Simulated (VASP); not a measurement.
Input of a VASP 6.6.1 run:

File INCAR:

```
PREC = Accurate
ENCUT = 600
EDIFF = 1E-6
ISMEAR = 0
SIGMA = 0.05
LREAL = F
LASPH = T
NELM = 120
ALGO = Normal
ISIF = 2
LWAVE = F
LCHARG = F
NBANDS = 15
GGA_COMPAT = F
```

The input KPOINTS:

```
Automatic mesh
0
Gamma
  9 9 8
```

File POSCAR:

```
MgO
1.0
    2.8498802763      0.0000000000      0.0000000000
   -1.4249401382      2.4680687170      0.0000000000
    0.0000000000      0.0000000000      2.6394848000
Mg O
1 1
Direct
    0.0000000000      0.0000000000      0.0000000000
    0.3333333333      0.6666666667      0.5000000000
```

Potentials or basis: VASP PAW LDA potentials, release 64 (Mg_sv, O).

Run with:

```console
$ cat potpaw_LDA.64/Mg_sv/POTCAR potpaw_LDA.64/O/POTCAR > POTCAR
$ mpirun -np 1 vasp_std > vasp.out
```

Question: Estimate the pressure.

Answer: 1.3 GPa.

Question: Estimate the band gap on the k mesh.

Answer: 3.58 eV, indirect (least direct gap 4.09 eV).

Stress tensor (GPa, compression positive):
```
 3.68  0.00  0.00
 0.00  3.68  0.00
 0.00  0.00 -3.52
```

Caveat: the cell differs from its parent crystal (strain -0.030 along x and y, -0.015 along z); the cutoff is under 1.25 times the usual one of these potentials, so pressure, stress and relaxed cells hold a basis-set (Pulay) error. A k mesh can miss the band edges.

Refining the calculation:

There is a fault in the input of the VASP run above. ENCUT = 600 eV leaves little margin over the default cutoff (ENMAX) of the Mg_sv potential. An incomplete basis shows most in the stress, where it acts as a false pressure (Pulay stress), and so also in a relaxed cell. The usual choice for stresses is about 1.3 times the largest ENMAX.

So the calculation was run again with this line in the INCAR, and nothing else changed:

```
ENCUT = 650
```

|  | first run | second run |
| --- | --- | --- |
| pressure (GPa) | 1.28 | 0.92 |
| gap on the k mesh (eV) | 3.58 | 3.57 |

With the change the pressure falls by 0.36 GPa. As far as this setting goes, the second run's values are the better ones. The other settings and the input cell are as before, and weren't tested.

Both runs used VASP 6.6.1, the later one in a build with local bug fixes that don't change this comparison. The second took 7.3 s on one core of an Intel Xeon 6975P-C, on a shared host.
